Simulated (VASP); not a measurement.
# Si3Ge (P-6m2) in VASP: notebook, part 2 of 2

VASP 6.6.1.

### 3 Single point, PBE

This run uses another cell than the first one, of 16.60 Å³/atom.

File INCAR:

```
ALGO = Normal
EDIFF = 1E-6
ENCUT = 500
GGA = PE
GGA_COMPAT = F
ISIF = 2
ISMEAR = 0
LASPH = T
LCHARG = T
LELF = T
LREAL = F
LVHAR = T
LWAVE = F
NBANDS = 21
NELM = 120
PREC = Accurate
SIGMA = 0.1
```

File KPOINTS:

```
k-points
0
Gamma
  6 6 2
```

File POSCAR:

```
Si3Ge
1.0
    2.6507902280      0.0000000028      0.0000000000
   -1.3253951164      2.2956516761      0.0000000000
    0.0000000000      0.0000000000     10.9146045709
Si Ge
3 1
Direct
    0.3333333333      0.6666666667      0.7621884393
    0.3333333333      0.6666666667      0.2378115607
    0.6666666667      0.3333333333      0.0000000000
    0.6666666667      0.3333333333      0.5000000000
```

Potentials or basis: VASP PAW PBE potentials, release 64 (Si, Ge_d).

Run with:

```sh
> cat potpaw_PBE.64/Si/POTCAR potpaw_PBE.64/Ge_d/POTCAR > POTCAR
> mpirun -np 1 vasp_std > vasp.out
```

OUTCAR:

```text
EDIFF = 1E-6
   ENCUT = 500
   GGA = PE
   ISIF = 2
   ISMEAR = 0
   LASPH = T
   LREAL = F
   NELM = 120
   PREC = Accurate

 ion  position               nearest neighbor table
   1  0.333  0.667  0.762-   3 3.01   3 3.01   3 3.01
   2  0.333  0.667  0.238-   3 3.01   3 3.01   3 3.01
   3  0.667  0.333  0.000-   1 3.01   2 3.01   1 3.01   2 3.01   1 3.01   2 3.01
   4  0.667  0.333  0.500-

  LATTYP: Found a hexagonal cell.
 ALAT       =     2.6507902280
 C/A-ratio  =     4.1174908733

  Lattice vectors:

 A1 = (   2.6507902280,   0.0000000028,   0.0000000000)
 A2 = (  -1.3253951164,   2.2956516761,   0.0000000000)
 A3 = (   0.0000000000,   0.0000000000,  10.9146045709)

Analysis of symmetry for initial positions (statically):
=====================================================================
 Subroutine PRICEL returns:
[... 159 lines left out ...]
  ext. energy  EPLUGINS =         0.00000000
  ---------------------------------------------------
  free energy    TOTEN  =       -18.62394919 eV

  energy without entropy =      -18.61537645  energy(sigma->0) =      -18.61966282

 E-fermi :   8.3524     XC(G=0): -10.9159

 val. band max:        8.3255278765   @ k =   0.1667   0.1667   0.0000
 cond. band min:       8.6665493758   @ k =   0.3333   0.1667   0.5000
 fundamental gap:      0.3410214994
 Fermi energy:         8.3523748710

 k-point     1 :       0.0000    0.0000    0.0000
  band No.  band energies     occupation
      1     -16.6060      2.00000
      2     -16.5374      2.00000
      3     -16.5374      2.00000
      4     -16.4053      2.00000
      5     -16.4053      2.00000
      6      -5.3464      2.00000
[... 325 lines left out ...]
     20      11.4449      0.00000
     21      11.7743      0.00000

------------------------ aborting loop because EDIFF is reached ----------------------------------------

  FORCE on cell =-STRESS in cart. coord.  units (eV):
  Direction    XX          YY          ZZ          XY          YZ          ZX
  --------------------------------------------------------------------------------------
  -------------------------------------------------------------------------------------
  Total       -0.0031538     -0.0031538      0.0321661     -0.0000000     -0.0000000      0.0000000
  in kB       -0.0760776     -0.0760776      0.7759245     -0.0000000     -0.0000000      0.0000000
  external PRESSURE =       0.2079231 kB  Pullay stress =       0.0000000 kB

 VOLUME and BASIS-vectors are now :
 -----------------------------------------------------------------------------
  energy-cutoff  :      500.00
  volume of cell :       66.42
      direct lattice vectors                 reciprocal lattice vectors
     2.650790228  0.000000003  0.000000000     0.377245996  0.217803078  0.000000000
    -1.325395116  2.295651676  0.000000000    -0.000000000  0.435606155  0.000000000
     0.000000000  0.000000000 10.914604571     0.000000000  0.000000000  0.091620360

 POSITION                                       TOTAL-FORCE (eV/Angst)
 -----------------------------------------------------------------------------------
     -0.00000      1.53043      8.31899        -0.000000      0.000000     -0.000068
     -0.00000      1.53043      2.59562        -0.000000      0.000000      0.000068
      1.32540      0.76522      0.00000        -0.000000      0.000000      0.000000
      1.32540      0.76522      5.45730         0.000000     -0.000000      0.000000
 -----------------------------------------------------------------------------------
    total drift:                                0.000000     -0.000000      0.000000

  FREE ENERGIE OF THE ION-ELECTRON SYSTEM (eV)
  ---------------------------------------------------
  free  energy   TOTEN  =       -18.6239491856 eV

  energy  without entropy=      -18.6153764472  energy(sigma->0) =      -18.61966282
```

OSZICAR:

```text
N       E                     dE             d eps       ncg     rms          rms(c)
DAV:   1     0.144594347441E+03    0.14459E+03   -0.11719E+04   715   0.218E+03
DAV:   2     0.976809788825E+00   -0.14362E+03   -0.13728E+03   631   0.551E+02
DAV:   3    -0.182343632611E+02   -0.19211E+02   -0.18892E+02   720   0.983E+01
DAV:   4    -0.187408428377E+02   -0.50648E+00   -0.50608E+00   726   0.170E+01
DAV:   5    -0.187511349771E+02   -0.10292E-01   -0.10291E-01   775   0.278E+00    0.445E+00
DAV:   6    -0.186595678076E+02    0.91567E-01   -0.16506E-01   805   0.278E+00    0.253E+00
DAV:   7    -0.186247684996E+02    0.34799E-01   -0.61433E-02   708   0.144E+00    0.361E-01
DAV:   8    -0.186239668620E+02    0.80164E-03   -0.64108E-03   751   0.472E-01    0.164E-01
DAV:   9    -0.186239587970E+02    0.80650E-05   -0.37986E-04   742   0.156E-01    0.883E-02
DAV:  10    -0.186239548390E+02    0.39579E-05   -0.69845E-05   751   0.795E-02    0.202E-02
DAV:  11    -0.186239491994E+02    0.56396E-05   -0.90185E-06   789   0.363E-02    0.538E-03
DAV:  12    -0.186239491856E+02    0.13763E-07   -0.59260E-07   477   0.767E-03
   1 F= -.18623949E+02 E0= -.18619663E+02  d E =-.857274E-02
```

stdout:

```text
POSCAR found type information on POSCAR SiGe
 POSCAR found :  2 types and       4 ions
 scaLAPACK will be used
 LDA part: xc-table for (Slater+PW92), standard interpolation
 POSCAR, INCAR and KPOINTS ok, starting setup
 FFT: planning ... GRIDC
 FFT: planning ... GRID_SOFT
 FFT: planning ... GRID
 WAVECAR not read
 entering main loop
```

It took 26 s on 1 thread of Intel Xeon Platinum 8375C at 2.90GHz (Ice Lake), shared host; peak memory 0.17 GiB.

What came out:

- Free energy: -18.6239 eV
- Pressure: 0.0 GPa
- Band gap on the k mesh: zero (bands 13 and 14 overlap by 7.69 eV)

Stress tensor (GPa, compression positive):
```
-0.01  0.00  0.00
 0.00 -0.01  0.00
 0.00  0.00  0.08
```

Caveat: the k points lie up to 0.46 Å⁻¹ apart, too coarse for converged energies and pressures of a metal.

### 4 Relaxation of cell and atoms, PBE

File INCAR:

```
SYSTEM = Si3Ge
  PREC = Accurate
  ENCUT = 500
  EDIFF = 1E-7
  ISMEAR = 0
  SIGMA = 0.1
  LREAL = .FALSE.
  LASPH = .TRUE.
  NELM = 120
  ALGO = Normal
  ISIF = 3
  LWAVE = .FALSE.
  LCHARG = .FALSE.
  GGA = PE
  IBRION = 2
  NSW = 90
  EDIFFG = -0.04
  GGA_COMPAT = .FALSE.
  NELMIN = 4
```

File KPOINTS:

```
regular mesh
0
G
  6 6 2
  0 0 0
```

File POSCAR:

```
Si3Ge
1.0
    2.7223847300      0.0000000000      0.0000000000
   -1.3611923700      2.3576543400      0.0000000000
    0.0000000000      0.0000000000     10.1071979700
Si Ge
3 1
Direct
    0.3333333300      0.6666666700      0.7500000000
    0.3333333300      0.6666666700      0.2500000000
    0.6666666700      0.3333333300      0.0000000000
    0.6666666700      0.3333333300      0.5000000000
```

Run with:

```sh
> cat potpaw_PBE.64/Si/POTCAR potpaw_PBE.64/Ge_d/POTCAR > POTCAR
> mpirun -np 1 vasp_std > vasp.out
```

Wall time 3.2 min (1 thread of Intel Xeon Platinum 8375C at 2.90GHz (Ice Lake), shared host); peak memory 0.18 GiB.

It converged, with:

| Quantity | Value |
| --- | --- |
| Free energy | -18.6223 eV |
| Relaxed volume | 16.63 Å³/atom |
| Relaxed cell | a = 2.651 Å, b = 2.651 Å, c = 10.925 Å, α = 90.00°, β = 90.00°, γ = 120.00° |
| Space group after relaxing (to 0.1 Å) | P-6m2 (No. 187) |
| Energy gained by relaxing | 58.6 meV/atom |
| Ionic steps | 14 |
| Pressure after relaxing | -0.1 GPa |
| Largest force after relaxing | 0.020 eV/Å |

Forces on the atoms (eV/Å):
```
Si   0.000  0.000  0.020
Si   0.000  0.000 -0.020
Si   0.000  0.000  0.000
Ge   0.000  0.000  0.000
```

Stress tensor (GPa, compression positive):
```
-0.03  0.00  0.00
 0.00 -0.03  0.00
 0.00  0.00 -0.28
```

Step by step:
```
step  energy change (eV)  largest force (eV/Å)  pressure (GPa)  volume (Å³)
   1              0.0000                0.4795            1.08        64.87
   2             -0.1116                0.3858            0.03        65.87
   3             -0.1548                0.1452           -0.67        68.52
   4             -0.2120                0.2684           -1.06        67.26
   5             -0.2137                0.2424           -1.05        67.52
   6             -0.2140                0.2540           -1.06        67.43
   7             -0.2244                0.1869            0.40        66.15
   8             -0.2246                0.1764            0.62        65.96
   9             -0.2317                0.0853            0.55        65.82
  10             -0.2318                0.0670            0.53        65.79
  11             -0.2338                0.0422            0.08        66.25
  12             -0.2342                0.0248           -0.26        66.59
  13             -0.2345                0.0182           -0.06        66.47
  14             -0.2345                0.0199           -0.11        66.50
```

Final structure:
```
CELL_PARAMETERS angstrom
2.65122 0.00000 0.00000
-1.32561 2.29602 0.00000
0.00000 0.00000 10.92484
ATOMIC_POSITIONS crystal
Si 0.33333 0.66667 0.76181
Si 0.33333 0.66667 0.23819
Si 0.66667 0.33333 0.00000
Ge 0.66667 0.33333 0.50000
```

Levels at points of the mesh, in eV from the Fermi level:
| k point | band 11 | band 12 | band 13 | band 14 | band 15 | band 16 |
| --- | --- | --- | --- | --- | --- | --- |
| (0.00, 0.00, 0.00) | -2.23 | -2.10 | 4.47 | 7.18 | 10.70 | 10.70 |
| (0.50, 0.00, 0.00) | -5.35 | -3.52 | -3.31 | -0.61 | 0.85 | 3.28 |
| (0.00, 0.00, 0.50) | -4.98 | 1.06 | 1.82 | 10.01 | 10.69 | 10.73 |
| (0.50, 0.00, 0.50) | -4.53 | -4.03 | -4.00 | 0.68 | 1.17 | 1.79 |

Caveat: the k points lie up to 0.46 Å⁻¹ apart in the final cell; the highest band isn't always empty, so the run may have too few bands.

### 5 Overview

```tsv
task	cell	gap on the mesh (eV)	pressure (GPa)	largest force (eV/Å)
single point	a = 2.722, b = 2.722, c = 10.107 Å, angles 90.0, 90.0, 120.0°, 4 atoms, atomic positions A	none	1.1	0.48
single point	a = 2.651, b = 2.651, c = 10.915 Å, angles 90.0, 90.0, 120.0°, 4 atoms, atomic positions B	none	0.0	-
relaxation of cell and atoms	relaxed from a = 2.722, b = 2.722, c = 10.107 Å, angles 90.0, 90.0, 120.0°, 4 atoms, atomic positions A	-	-0.1	0.02
```

Alike in all rows: level PBE; potentials or basis VASP PAW PBE potentials, release 64 (Si, Ge_d); no spin polarisation; k mesh 6 × 6 × 2; cutoff (eV) 500; smearing gaussian 0.1 eV.

Caveats: all runs use coarse meshes; the highest band isn't always empty, so the run may have too few bands (at least some runs).

Total energies depend on the potentials used, so only differences within one code and one set of settings carry meaning.

The gap in the log of VASP goes by the Fermi energy; the results here count the filled bands.

Follow-up:

There is a warning in the output of one of the VASP runs behind these results (Si3Ge, PBE, 6×6×2 mesh):

```
Your highest band is occupied at some k-points! Unless you are
performing a calculation for an insulator or semiconductor, without
unoccupied bands, you have included TOO FEW BANDS!! Please increase
the parameter NBANDS in file INCAR to ensure that the highest band
is unoccupied at all k-points. It is always recommended to include
a few unoccupied bands to accelerate the convergence of
molecular-dynamics runs (even for insulators or semiconductors),
since the presence of unoccupied bands improves wavefunction
prediction and helps to suppress 'band-crossings'.
```

With 17 bands the highest one wasn't always empty. A run without an empty band can't tell whether further states should be occupied, and if they should, its results are off.

The run was repeated with this line in the INCAR, and nothing else changed:

```
NBANDS = 24
```

The warning no longer appears.

|  | first run | second run |
| --- | --- | --- |
| energy per atom, σ → 0 (eV) | -4.6545 | -4.6544 |
| relaxed volume per atom (Å³) | 16.63 | 16.64 |
| relaxed length of the first cell vector (Å) | 2.651 | 2.654 |
| relaxed length of the third cell vector (Å) | 10.925 | 10.908 |

Here the values hardly move, which could only be known by checking.

Both runs used VASP 6.6.1, the later one in a build with local bug fixes. The second took 116 s on one core of an Intel Xeon 6975P-C, on a shared host.
